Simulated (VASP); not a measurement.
Here is a VASP 6.6.1 calculation.

Contents of INCAR:

```
ALGO = Fast ; EDIFF = 1E-5
EDIFFG = -0.03 ; ENCUT = 520
GGA = PE ; IBRION = 2
ISIF = 3 ; ISMEAR = 0
ISYM = 0 ; KPAR = 2
LASPH = T ; LCHARG = F
LREAL = Auto ; LWAVE = F
NELM = 80 ; NSW = 110
PREC = Normal ; SIGMA = 0.15
```

File KPOINTS:

```
k-points
0
Gamma
  7 4 4
```

The input POSCAR:

```
ZnSnN2
1.0
    3.3909342900     -0.0240515900      0.0867072200
   -0.0415660100      5.8490196700      0.0212284400
    0.1409415800      0.0199667500      5.4090118400
Zn Sn N
2 2 4
Direct
    0.9987990500      0.1683228500      0.5268724000
    0.9528976800      0.8704893800      0.0111350100
    0.4841351400      0.2901121100      0.9887815300
    0.5064305800      0.6753449900      0.4890756400
    0.0042870600      0.1836834200      0.9050291500
    0.4611873500      0.3183294400      0.3789492100
    0.5386169500      0.6673772500      0.8774735500
    0.0068367800      0.8166717300      0.3582374500
```

Potentials or basis: VASP PAW PBE potentials, release 64 (Zn, Sn_d, N).

The run is started by

```bash
$ cat potpaw_PBE.64/Zn/POTCAR potpaw_PBE.64/Sn_d/POTCAR potpaw_PBE.64/N/POTCAR > POTCAR
$ mpirun -np 2 vasp_std > vasp.out
```

Task: Predict the relaxed cell.

Result: a = 3.410 Å, b = 5.890 Å, c = 5.540 Å, α = 89.98°, β = 89.96°, γ = 89.99°.

Task: What does it give for the relaxed volume?

Result: 13.91 Å³/atom.

The path:
| step | energy change (eV) | largest force (eV/Å) | pressure (GPa) | volume (Å³) |
| --- | --- | --- | --- | --- |
| 1 | 0.0000 | 7.7445 | 11.99 | 107.20 |
| 2 | -1.0694 | 2.0949 | -7.30 | 123.17 |
| 3 | -1.6970 | 2.4621 | -2.95 | 115.68 |
| 4 | -2.1603 | 1.4609 | -1.98 | 113.89 |
| 5 | -2.1619 | 1.2411 | -2.12 | 114.00 |
| 6 | -2.3508 | 0.7498 | 1.06 | 110.81 |
| 7 | -2.3508 | 0.7515 | 1.17 | 110.78 |
| 8 | -2.4145 | 0.4333 | 0.15 | 111.35 |
| 9 | -2.4152 | 0.4073 | -0.05 | 111.41 |
| 10 | -2.4363 | 0.2405 | -0.21 | 111.52 |
| 11 | -2.4365 | 0.2539 | -0.31 | 111.52 |
| 12 | -2.4420 | 0.1282 | 0.07 | 111.14 |
| 13 | -2.4423 | 0.1630 | 0.44 | 111.00 |
| 14 | -2.4458 | 0.1011 | 0.07 | 111.34 |
| 15 | -2.4460 | 0.1081 | -0.23 | 111.47 |
| 16 | -2.4481 | 0.0705 | -0.02 | 111.32 |
| 17 | -2.4481 | 0.0719 | -0.11 | 111.31 |
| 18 | -2.4492 | 0.0318 | 0.36 | 111.11 |
| 19 | -2.4492 | 0.0325 | 0.19 | 111.11 |
| 20 | -2.4498 | 0.0397 | -0.24 | 111.33 |
| 21 | -2.4498 | 0.0389 | -0.08 | 111.31 |
| 22 | -2.4498 | 0.0393 | -0.07 | 111.32 |
| 23 | -2.4500 | 0.0262 | -0.07 | 111.28 |

Timing: the PBE cell relaxation behind this (8 atoms in its input) took 6.8 min on 2 MPI ranks of Intel Xeon 6975P-C (Granite Rapids). The host was shared with other jobs, which can slow a run.

A second look at the settings:

The output of the VASP run above holds a warning:

```
You have a (more or less) 'small supercell' and for smaller cells
it is recommended to use the reciprocal-space projection scheme!
The real-space optimization is not efficient for small cells and it
is also less accurate ...
Therefore, set LREAL=.FALSE. in the INCAR file.
```

LREAL = Auto evaluates the projectors on a real-space grid. That approximation is meant to save time in large cells, and LREAL = .FALSE. avoids its error.

So the calculation was run again with this line in the INCAR, all else as before:

```
LREAL = .FALSE.
```

The warning no longer appears.

|  | first run | second run |
| --- | --- | --- |
| relaxed volume per atom (Å³) | 13.91 | 13.91 |
| relaxed length of the first cell vector (Å) | 3.410 | 3.409 |
| relaxed length of the second cell vector (Å) | 5.890 | 5.891 |
| relaxed length of the third cell vector (Å) | 5.540 | 5.541 |

Here the values hardly move, which could only be known by checking.

Both runs used VASP 6.6.1, the later one in a build with local bug fixes. The second took 18 min on one core of an Intel Xeon 6975P-C, on a shared host.
